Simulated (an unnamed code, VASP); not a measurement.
# Cross-check of SnS2 between VASP and the unnamed code

Wanted: the spread between two codes on one cell, functional and k mesh. The cell is taken from a series of runs on this material, whose earlier steps may have relaxed, scaled, displaced or heated it; both programs get it as it stands.

Program: the unnamed code. Level of theory: plane waves, with VASP 6.6.1 beside it; PBE. Results are calculated unless marked as measured.

**1. Starting point**

The cell holds 3 atoms: 1 Sn and 2 S. Cell: a = 3.795 Å, b = 3.661 Å, c = 30.000 Å, α = 90.0°, β = 90.0°, γ = 121.2°. Vacuum lies along c.

As a file:

```xyz
3
Lattice="3.7954 0.0000 0.0000 -1.8977 3.1304 0.0000 0.0000 0.0000 30.0000" Properties=species:S:1:pos:R:3
Sn    0.0000    2.0847   10.0000
S     1.8977    1.0446   11.6097
S     1.8977    1.0446    8.3903
```

**2. VASP: zone-centre phonons, PBE, pair 1**

Second derivatives magnify differences that forces hide, and they need a tight electronic threshold.

Lines of VASP's logs that name or quote its potential files are left out.

INCAR

```
SYSTEM = SnS2
PREC = Accurate
ENCUT = 500
EDIFF = 1E-08
NELM = 120
ISMEAR = 0
SIGMA = 0.01
LREAL = .FALSE.
ALGO = Normal
GGA = PE
NBANDS = 19
LORBIT = 11
LWAVE = .FALSE.
LCHARG = .FALSE.
ISIF = 2
LDIPOL = .TRUE.
IDIPOL = 3
DIPOL = 0.5 0.5 0.333
LVHAR = .TRUE.
IBRION = 8
LASPH = .TRUE.
GGA_COMPAT = .FALSE.
EFERMI = MIDGAP
NELMDL = -8
KPAR = 2
```

POSCAR

```
SnS2
1.0
    3.7954177182      0.0000000000      0.0000000000
   -1.8977088591      3.1304077733      0.0000000000
    0.0000000000      0.0000000000     30.0000000000
Sn S
1 2
Direct
    0.3329823152      0.6659646305      0.3333333333
    0.6668421757      0.3336843515      0.3869894012
    0.6668421757      0.3336843515      0.2796772654
```

KPOINTS

```
Automatic mesh
0
Gamma
9 9 1
0 0 0
```

The projector-augmented-wave data sets are Sn_d and S (PBE family, release 64).

Command:

```sh
mpirun -np 2 vasp_std
```

Numbers of over 12 decimals in the logs are rounded to 6 here.

What it wrote:

```text
[banner, memory and clock lines left out]
running    2 mpi-ranks, on    1 nodes
 distrk:  each k-point on    1 cores,    2 groups
 distr:  one band on    1 cores,    1 groups

 POSCAR found type information on POSCAR SnS
 POSCAR found :  2 types and       3 ions
 LDA part: xc-table for (Slater+PW92), standard interpolation
 POSCAR, INCAR and KPOINTS ok, starting setup
 FFT: planning ... GRIDC
 FFT: planning ... GRID_SOFT
 FFT: planning ... GRID
 WAVECAR not read
 entering main loop
       N       E                     dE             d eps       ncg     rms          rms(c)
DAV:   1     0.179415324173E+03    0.17942E+03   -0.10374E+04  1150   0.100E+03
DAV:   2     0.111285596911E+02   -0.16829E+03   -0.16408E+03  1292   0.219E+02
DAV:   3    -0.122073832156E+02   -0.23336E+02   -0.23230E+02  1203   0.916E+01
DAV:   4    -0.129278091087E+02   -0.72043E+00   -0.71889E+00  1365   0.196E+01
DAV:   5    -0.129423726577E+02   -0.14564E-01   -0.14558E-01  1412   0.276E+00
DAV:   6    -0.129427412510E+02   -0.36859E-03   -0.36859E-03  1360   0.351E-01
DAV:   7    -0.129427535973E+02   -0.12346E-04   -0.12346E-04  1474   0.522E-02
DAV:   8    -0.129427537525E+02   -0.15527E-06   -0.15521E-06  1388   0.641E-03    0.739E+00
DAV:   9    -0.123098169203E+02    0.63294E+00   -0.15956E+00  1469   0.118E+01    0.552E+00
DAV:  10    -0.122890191833E+02    0.20798E-01   -0.38665E-01  1063   0.353E+00    0.110E+00
DAV:  11    -0.122837255164E+02    0.52937E-02   -0.47754E-02  1201   0.189E+00    0.615E-01
DAV:  12    -0.122840129915E+02   -0.28748E-03   -0.39575E-03  1124   0.433E-01    0.144E-01
DAV:  13    -0.122840610670E+02   -0.48076E-04   -0.49352E-04  1457   0.183E-01    0.106E-01
DAV:  14    -0.122842056381E+02   -0.14457E-03   -0.14793E-04  1051   0.729E-02    0.255E-02
[...]
DAV:  21    -0.122843732254E+02   -0.64047E-05   -0.31265E-07  1137   0.160E-03    0.114E-03
DAV:  22    -0.122843745938E+02   -0.13684E-05   -0.25633E-08  1067   0.568E-04    0.209E-04
DAV:  23    -0.122843757024E+02   -0.11086E-05   -0.26542E-08   999   0.467E-04    0.233E-04
DAV:  24    -0.122843760232E+02   -0.32081E-06   -0.43846E-09  1052   0.244E-04    0.161E-04
DAV:  25    -0.122843762142E+02   -0.19101E-06   -0.42876E-09   994   0.169E-04    0.611E-05
DAV:  26    -0.122843762342E+02   -0.20061E-07   -0.30620E-11   965   0.661E-05    0.756E-05
DAV:  27    -0.122843762564E+02   -0.22152E-07    0.11856E-10   917   0.486E-05    0.133E-05
DAV:  28    -0.122843762634E+02   -0.69663E-08    0.26150E-10   850   0.272E-05
   1 F= -.12284376E+02 E0= -.12284376E+02  d E =0.000000E+00
 Linear response reoptimize wavefunctions to high precision
DAV:   1    -0.122843762701E+02   -0.67685E-08    0.28737E-10   981   0.243E-05
DAV:   2    -0.122843762701E+02    0.36380E-10    0.29986E-10   718   0.982E-06
 Linear response DOF=           6
 Linear response progress:
  Degree of freedom:   1/  6
       N       E                     dE             d eps       ncg     rms          rms(c)
RMM:   1    -0.207357815628E+00   -0.20736E+00    0.83064E-01  1827   0.141E+01
RMM:   2    -0.212529145804E+00   -0.51713E-02   -0.15602E-02  2751   0.974E-01    0.906E-02
RMM:   3    -0.212343524414E+00    0.18562E-03   -0.14920E-03  2967   0.260E-01    0.498E-02
RMM:   4    -0.211964515033E+00    0.37901E-03   -0.14432E-04  3067   0.921E-02    0.219E-02
RMM:   5    -0.211808244942E+00    0.15627E-03   -0.26804E-05  3037   0.369E-02    0.585E-03
RMM:   6    -0.211805619712E+00    0.26252E-05   -0.40601E-06  3312   0.147E-02    0.225E-03
RMM:   7    -0.211814599653E+00   -0.89799E-05   -0.91233E-07  3308   0.581E-03    0.355E-04
RMM:   8    -0.211817380424E+00   -0.27808E-05   -0.28915E-07  3452   0.246E-03    0.980E-05
RMM:   9    -0.211818327235E+00   -0.94681E-06    0.24985E-08  3347   0.105E-03    0.448E-05
RMM:  10    -0.211818469921E+00   -0.14269E-06    0.81934E-08  3484   0.459E-04    0.129E-05
RMM:  11    -0.211818473236E+00   -0.33151E-08    0.27953E-08  3484   0.206E-04    0.158E-05
 first order change of Fermi-energy   0.10509E-03
 force on displaced ion       1 direction 1 :  -3.923  -0.002   0.000
 Linear response progress:
  Degree of freedom:   2/  6
       N       E                     dE             d eps       ncg     rms          rms(c)
RMM:   1    -0.206759817114E+00   -0.20676E+00    0.85103E-01  1113   0.140E+01
RMM:   2    -0.211883887166E+00   -0.51241E-02   -0.15937E-02  1682   0.991E-01    0.925E-02
RMM:   3    -0.211721009328E+00    0.16288E-03   -0.14765E-03  1806   0.258E-01    0.511E-02
RMM:   4    -0.211342587841E+00    0.37842E-03   -0.14063E-04  1850   0.903E-02    0.218E-02
RMM:   5    -0.211195843300E+00    0.14674E-03   -0.26445E-05  1892   0.367E-02    0.583E-03
RMM:   6    -0.211193362604E+00    0.24807E-05   -0.33602E-06  2061   0.143E-02    0.225E-03
RMM:   7    -0.211201981608E+00   -0.86190E-05   -0.57574E-07  2008   0.571E-03    0.360E-04
RMM:   8    -0.211204477992E+00   -0.24964E-05   -0.10783E-07  2109   0.244E-03    0.104E-04
RMM:   9    -0.211205375017E+00   -0.89702E-06    0.55776E-08  2035   0.103E-03    0.625E-05
RMM:  10    -0.211205495347E+00   -0.12033E-06    0.82445E-08  2091   0.477E-04    0.271E-05
RMM:  11    -0.211205615055E+00   -0.11971E-06    0.34591E-08  2080   0.221E-04    0.129E-05
RMM:  12    -0.211205672043E+00   -0.56989E-07    0.16896E-08  2019   0.120E-04    0.111E-05
[...]
RMM:   8    -0.229086282124E+00   -0.96620E-05   -0.20542E-05  2024   0.324E-02    0.796E-03
RMM:   9    -0.229126526492E+00   -0.40244E-04   -0.10611E-05  1859   0.156E-02    0.605E-03
RMM:  10    -0.229155987513E+00   -0.29461E-04   -0.33571E-06  2047   0.673E-03    0.417E-03
RMM:  11    -0.229188658979E+00   -0.32671E-04   -0.40299E-06  1755   0.516E-03    0.190E-03
RMM:  12    -0.229199232635E+00   -0.10574E-04   -0.26237E-06  1927   0.409E-03    0.197E-03
RMM:  13    -0.229204313599E+00   -0.50810E-05   -0.98495E-07  1974   0.226E-03    0.167E-03
RMM:  14    -0.229203523295E+00    0.79030E-06   -0.12978E-06  2004   0.115E-03    0.235E-04
[...]
RMM:  19    -0.229197409080E+00    0.70912E-06   -0.71858E-09  1927   0.867E-05    0.138E-05
RMM:  20    -0.229197291127E+00    0.11795E-06   -0.30339E-08  1959   0.355E-05    0.208E-05
RMM:  21    -0.229197199082E+00    0.92045E-07    0.38366E-09  1879   0.305E-05    0.511E-06
RMM:  22    -0.229197188198E+00    0.10884E-07    0.21624E-08  1973   0.117E-05    0.692E-06
RMM:  23    -0.229197198741E+00   -0.10543E-07   -0.68759E-10  1940   0.589E-06    0.255E-06
RMM:  24    -0.229197209185E+00   -0.10444E-07   -0.20526E-09  1761   0.356E-06    0.131E-06
RMM:  25    -0.229197227167E+00   -0.17982E-07    0.59388E-09  1648   0.308E-06    0.115E-06
RMM:  26    -0.229197233927E+00   -0.67596E-08    0.37593E-09  1355   0.231E-06    0.551E-07
 first order change of Fermi-energy   0.12667E+00
 force on displaced ion       1 direction 3 :   0.000   0.023  -8.819
 Linear response progress:
  Degree of freedom:   4/  6
       N       E                     dE             d eps       ncg     rms          rms(c)
RMM:   1    -0.101751175435E+00   -0.10175E+00    0.78568E-03  3601   0.175E+00
RMM:   2    -0.100947881197E+00    0.80329E-03   -0.33772E-03  2765   0.360E-01    0.123E-01
RMM:   3    -0.101331390158E+00   -0.38351E-03   -0.31674E-04  3008   0.111E-01    0.587E-02
RMM:   4    -0.101753018083E+00   -0.42163E-03   -0.99179E-05  3024   0.551E-02    0.132E-02
RMM:   5    -0.101794852593E+00   -0.41835E-04   -0.75197E-06  3204   0.172E-02    0.562E-03
RMM:   6    -0.101784291403E+00    0.10561E-04   -0.85710E-07  3195   0.506E-03    0.282E-03
RMM:   7    -0.101801941468E+00   -0.17650E-04   -0.51150E-07  3084   0.248E-03    0.388E-04
RMM:   8    -0.101800779476E+00    0.11620E-05   -0.49091E-07  3374   0.662E-04    0.155E-04
RMM:   9    -0.101800166662E+00    0.61281E-06    0.10103E-07  3169   0.245E-04    0.409E-05
RMM:  10    -0.101800538558E+00   -0.37190E-06   -0.32271E-08  3455   0.833E-05    0.242E-05
RMM:  11    -0.101800702909E+00   -0.16435E-06    0.33394E-07  3356   0.330E-05    0.176E-05
RMM:  12    -0.101800705354E+00   -0.24449E-08    0.22785E-07  3284   0.177E-05    0.335E-06
RMM:  13    -0.101800708416E+00   -0.30620E-08   -0.20850E-08  3389   0.678E-06    0.836E-07
 first order change of Fermi-energy  -0.19144E-03
 force on displaced ion       2 direction 1 :   0.353  -0.004   0.002
 Linear response progress:
  Degree of freedom:   5/  6
       N       E                     dE             d eps       ncg     rms          rms(c)
RMM:   1    -0.101054696306E+00   -0.10105E+00    0.69590E-03  2176   0.176E+00
RMM:   2    -0.100174878987E+00    0.87982E-03   -0.36283E-03  1677   0.377E-01    0.122E-01
RMM:   3    -0.100565765341E+00   -0.39089E-03   -0.30920E-04  1847   0.115E-01    0.587E-02
RMM:   4    -0.100984601689E+00   -0.41884E-03   -0.89213E-05  1861   0.543E-02    0.136E-02
RMM:   5    -0.101026610508E+00   -0.42009E-04   -0.76830E-06  1978   0.163E-02    0.745E-03
RMM:   6    -0.101029991861E+00   -0.33814E-05   -0.15040E-06  1862   0.726E-03    0.274E-03
RMM:   7    -0.101031596738E+00   -0.16049E-05   -0.11368E-07  1969   0.217E-03    0.174E-03
RMM:   8    -0.101044203750E+00   -0.12607E-04   -0.81661E-08  1800   0.141E-03    0.210E-04
RMM:   9    -0.101045060329E+00   -0.85658E-06    0.57827E-08  2064   0.401E-04    0.101E-04
RMM:  10    -0.101044350163E+00    0.71017E-06    0.18739E-07  1936   0.171E-04    0.368E-05
RMM:  11    -0.101044858294E+00   -0.50813E-06   -0.50980E-07  2019   0.742E-05    0.142E-05
RMM:  12    -0.101044905917E+00   -0.47622E-07    0.41075E-07  2110   0.299E-05    0.589E-06
RMM:  13    -0.101044908658E+00   -0.27414E-08    0.69805E-08  2028   0.161E-05    0.281E-06
 first order change of Fermi-energy  -0.14159E-01
 force on displaced ion       2 direction 2 :   0.000  -0.300  -0.349
 Linear response progress:
  Degree of freedom:   6/  6
       N       E                     dE             d eps       ncg     rms          rms(c)
RMM:   1    -0.162805509012E+00   -0.16281E+00   -0.10397E-01  2277   0.207E+00
RMM:   2    -0.133935955280E+00    0.28870E-01   -0.14049E-02  1961   0.623E-01    0.252E-01
RMM:   3    -0.132148023255E+00    0.17879E-02   -0.61850E-03  1777   0.281E-01    0.164E-01
[... 3 lines left out ...]
RMM:   7    -0.131715909488E+00   -0.10912E-03   -0.60890E-06  1879   0.100E-02    0.311E-03
RMM:   8    -0.131768634954E+00   -0.52725E-04   -0.13430E-06  1847   0.450E-03    0.115E-03
RMM:   9    -0.131809480003E+00   -0.40845E-04   -0.71375E-08  1878   0.275E-03    0.820E-04
RMM:  10    -0.131841037978E+00   -0.31558E-04    0.12730E-06  1884   0.255E-03    0.393E-04
RMM:  11    -0.131847046221E+00   -0.60082E-05   -0.17685E-08  2004   0.111E-03    0.177E-04
RMM:  12    -0.131850258219E+00   -0.32120E-05   -0.16397E-06  1947   0.883E-04    0.101E-04
RMM:  13    -0.131849666750E+00    0.59147E-06    0.21204E-07  1953   0.501E-04    0.630E-05
RMM:  14    -0.131848715331E+00    0.95142E-06   -0.97936E-07  1978   0.301E-04    0.359E-05
RMM:  15    -0.131847666301E+00    0.10490E-05    0.33127E-07  1945   0.152E-04    0.201E-05
RMM:  16    -0.131846653190E+00    0.10131E-05   -0.49956E-08  1875   0.113E-04    0.104E-05
RMM:  17    -0.131846341777E+00    0.31141E-06   -0.41137E-07  1955   0.497E-05    0.566E-06
RMM:  18    -0.131846199865E+00    0.14191E-06   -0.40983E-08  1835   0.375E-05    0.267E-06
RMM:  19    -0.131846205564E+00   -0.56984E-08   -0.25874E-09  1882   0.142E-05    0.210E-06
 first order change of Fermi-energy   0.47801E+00
 force on displaced ion       2 direction 3 :  -0.000  -0.345 -12.153
 Linear response finished
```

From OUTCAR (step 2):

```text
ion  position               nearest neighbor table
   1  0.333  0.666  0.333-   2 2.64   3 2.64   2 2.70   3 2.70   2 2.70   3 2.70
   2  0.667  0.334  0.387-   1 2.64   1 2.70   1 2.70
   3  0.667  0.334  0.280-   1 2.64   1 2.70   1 2.70

  LATTYP: Found a base centered orthorhombic cell.
 ALAT       =     3.7954177182
 B/A-ratio  =     1.6495721977
 C/A-ratio  =     7.9042683118

 Subroutine GETGRP returns: Found  4 space group operations
 (whereof  2 operations were pure point group operations)

The static configuration has the point symmetry C_1h.
 The point group associated with its full space group is C_2v.

 Found     25 irreducible k-points:

   k-points           NKPTS =     25   k-points in BZ     NKDIM =     25   number of bands    NBANDS=     19

   dimension x,y,z NGX =    28 NGY =   28 NGZ =  224
   dimension x,y,z NGXF=    56 NGYF=   56 NGZF=  448

   ENCUT  =  500.0 eV  36.75 Ry    6.06 a.u.   6.92  6.67 54.70*2*pi/ulx,y,z

   NELECT =      26.0000    total number of electrons

 k-points in reciprocal lattice and weights: Automatic mesh
   0.00000000  0.00000000  0.00000000       0.012
   0.11111111 -0.00000000  0.00000000       0.049
   0.22222222  0.00000000  0.00000000       0.049
   0.33333333  0.00000000  0.00000000       0.049
   0.44444444  0.00000000  0.00000000       0.049
   0.00000000  0.11111111  0.00000000       0.025
   0.11111111  0.11111111  0.00000000       0.049
   0.22222222  0.11111111  0.00000000       0.049
   0.33333333  0.11111111  0.00000000       0.049
[...]
0.00000000  0.44444444  0.00000000       0.025
   0.11111111  0.44444444  0.00000000       0.025

 dipolmoment           0.000000      0.000000     -0.000000 electrons x Angstroem

 average (electrostatic) potential at core
       1-111.3025       2 -94.9760       3 -94.9760

  Total       -2.8391363     -0.7649964     -0.0523529      0.0000000      0.0000000      0.0000000
  in kB      -12.7618924     -3.4386519     -0.2353259      0.0000000      0.0000000      0.0000000
  external PRESSURE =      -5.4786234 kB  Pullay stress =       0.0000000 kB

  energy-cutoff  :      500.00
  volume of cell :      356.44
      direct lattice vectors                 reciprocal lattice vectors
     3.795417718  0.000000000  0.000000000     0.263475610  0.159723600  0.000000000
    -1.897708859  3.130407773  0.000000000     0.000000000  0.319447201  0.000000000
     0.000000000  0.000000000 30.000000000     0.000000000  0.000000000  0.033333333

 POSITION                                       TOTAL-FORCE (eV/Angst)
 -----------------------------------------------------------------------------------
     -0.00000      2.08474     10.00000         0.000000      0.001819      0.000000
      1.89771      1.04457     11.60968        -0.000000     -0.000910     -0.008220
      1.89771      1.04457      8.39032        -0.000000     -0.000910      0.008220
 -----------------------------------------------------------------------------------
    total drift:                                0.000001     -0.000856      0.000023

 Eigenvectors and eigenvalues of the dynamical matrix
 ----------------------------------------------------

   1 f  =   10.309637 THz    64.777357 2PiTHz  343.892461 cm-1    42.637212 meV
             X         Y         Z           dx          dy          dz
     -0.000000  2.084741 10.000000     0.000000    0.028363    0.000000
      1.897709  1.044568 11.609682    -0.000000   -0.027178   -0.706300
      1.897709  1.044568  8.390318    -0.000000   -0.027178    0.706300

   2 f  =   10.008809 THz    62.887205 2PiTHz  333.857948 cm-1    41.393091 meV
             X         Y         Z           dx          dy          dz
     -0.000000  2.084741 10.000000     0.000000   -0.000000    0.451256
      1.897709  1.044568 11.609682    -0.000000   -0.017867   -0.630765
      1.897709  1.044568  8.390318    -0.000000    0.017867   -0.630765

   3 f  =    5.342115 THz    33.565498 2PiTHz  178.193775 cm-1    22.093202 meV
             X         Y         Z           dx          dy          dz
     -0.000000  2.084741 10.000000    -0.000000   -0.592423   -0.000000
      1.897709  1.044568 11.609682     0.000000    0.568662   -0.033776
      1.897709  1.044568  8.390318     0.000000    0.568662    0.033776

   4 f  =    4.779601 THz    30.031120 2PiTHz  159.430335 cm-1    19.766833 meV
             X         Y         Z           dx          dy          dz
     -0.000000  2.084741 10.000000     0.594602   -0.000000    0.000000
      1.897709  1.044568 11.609682    -0.568528    0.000000    0.000000
      1.897709  1.044568  8.390318    -0.568528    0.000000    0.000000

   5 f/i=    0.005763 THz     0.036207 2PiTHz    0.192219 cm-1     0.023832 meV
             X         Y         Z           dx          dy          dz
     -0.000000  2.084741 10.000000     0.000000   -0.805127    0.000000
      1.897709  1.044568 11.609682     0.000000   -0.419386   -0.000028
      1.897709  1.044568  8.390318     0.000000   -0.419386    0.000028

   6 f/i=    0.014015 THz     0.088059 2PiTHz    0.467492 cm-1     0.057962 meV
             X         Y         Z           dx          dy          dz
     -0.000000  2.084741 10.000000     0.804020    0.000000   -0.000000
      1.897709  1.044568 11.609682     0.420447    0.000000    0.000000
      1.897709  1.044568  8.390318     0.420447    0.000000   -0.000000

   7 f/i=    1.663041 THz    10.449194 2PiTHz   55.473072 cm-1     6.877781 meV
             X         Y         Z           dx          dy          dz
     -0.000000  2.084741 10.000000     0.000000    0.000000    0.890447
      1.897709  1.044568 11.609682     0.000000   -0.037661    0.319584
      1.897709  1.044568  8.390318     0.000000    0.037661    0.319584

   8 f/i=    3.760861 THz    23.630185 2PiTHz  125.448814 cm-1    15.553664 meV
             X         Y         Z           dx          dy          dz
     -0.000000  2.084741 10.000000     0.000000    0.000000   -0.058931
      1.897709  1.044568 11.609682    -0.000000   -0.705877   -0.001085
      1.897709  1.044568  8.390318    -0.000000    0.705877   -0.001085

   9 f/i=    4.488250 THz    28.200507 2PiTHz  149.711910 cm-1    18.561903 meV
             X         Y         Z           dx          dy          dz
     -0.000000  2.084741 10.000000    -0.000000    0.000000    0.000000
      1.897709  1.044568 11.609682    -0.707107    0.000000    0.000000
      1.897709  1.044568  8.390318     0.707107    0.000000    0.000000

 ELASTIC MODULI CONTR FROM IONIC RELAXATION (kBar)
 Direction    XX          YY          ZZ          XY          YZ          ZX
 --------------------------------------------------------------------------------
 XX          -4.2755     -6.0280    -36.4378      0.0000     -0.0000     -0.0000
 YY          -6.0280     -8.5133    -50.5194      0.0000     -0.0000     -0.0000
 ZZ         -36.4378    -50.5194   -361.5952      0.0000     -0.0000     -0.0000
 XY           0.0000      0.0000      0.0000     -1.2976      0.0000     -0.0000
 YZ          -0.0000     -0.0000     -0.0000      0.0000     -0.2646     -0.0000
 ZX          -0.0000     -0.0000     -0.0000     -0.0000     -0.0000      0.0000
 --------------------------------------------------------------------------------

 vacuum level on the upper side and lower side of the slab         2.208         2.208
```

The gap is read on the k-mesh alone, so it is an upper bound where the band edges lie off the mesh. Energies printed during the response cycles are not total energies of the cell.

**Correction: the dipole correction in a response run**

The input of VASP's phonon run in step 2 combines linear response (IBRION = 8) with the dipole correction (LDIPOL). VASP doesn't warn of that, but in this version the combination can spoil the modes that move atoms along the normal. The modes show it: a free slab can be moved in any direction at no cost, so three of them must be zero, yet only two lie within 10 cm⁻¹ of zero.

The rerun leaves the dipole correction out. Changes to INCAR:

```diff
-LDIPOL = .TRUE.
-IDIPOL = 3
-DIPOL = 0.5 0.5 0.333
-LVHAR = .TRUE.
-KPAR = 2
+KPAR = 4
```

KPAR shares the k points among the ranks. Before and after:

| run | LDIPOL |
| --- | --- |
| first run | on |
| rerun | off |
| finite displacements | on |

The modes in cm⁻¹, with imaginary ones negative and each column sorted, so that a row need not be the same vibration throughout:

| no. | first run | rerun | finite displacements |
| --- | --- | --- | --- |
| 1 | -149.7 | -149.7 | -149.5 |
| 2 | -125.4 | -125.4 | -125.8 |
| 3 | -55.5 | -0.5 | -0.3 |
| 4 | -0.5 | -0.2 | -0.1 |
| 5 | -0.2 | -0.2 | -0.1 |
| 6 | 159.4 | 159.4 | 159.4 |
| 7 | 178.2 | 178.2 | 178.1 |
| 8 | 333.9 | 315.1 | 315.9 |
| 9 | 343.9 | 343.8 | 343.8 |

Finite displacements (IBRION = 6) are an independent check, and do work with the dipole correction. Row by row, the rerun and that check differ by at most 0.8 cm⁻¹. The first run was on 2 MPI ranks of Intel Xeon Platinum 8375C at 2.90GHz (Ice Lake), shared host. The new runs used another build of VASP 6.6.1, on 4 MPI ranks of AMD EPYC (Zen 3) in a virtual machine, shared host.

Row by row, the first run and the rerun differ most at no. 3 (-55.5 against -0.5 cm⁻¹) and no. 8 (333.9 against 315.1 cm⁻¹). The new values replace the first ones. The other numbers above are still those of the first settings.

(Continued in part 2 of 3.)

[Lines on the potential files, build, host, timing and source positions are cut from VASP's logs without a mark.]

[Logs are printed without paths, hosts, clocks, repeated set-up lines and the standing remarks that a program may print on its own settings, such as how far it seeks lower states.]

[Hosts, paths, dates, database ids (printed as entryN), source tags and the programs' standing remarks are cut or masked in the printed files.]

[VASP runs that did not converge can be left out without a line of their own.]
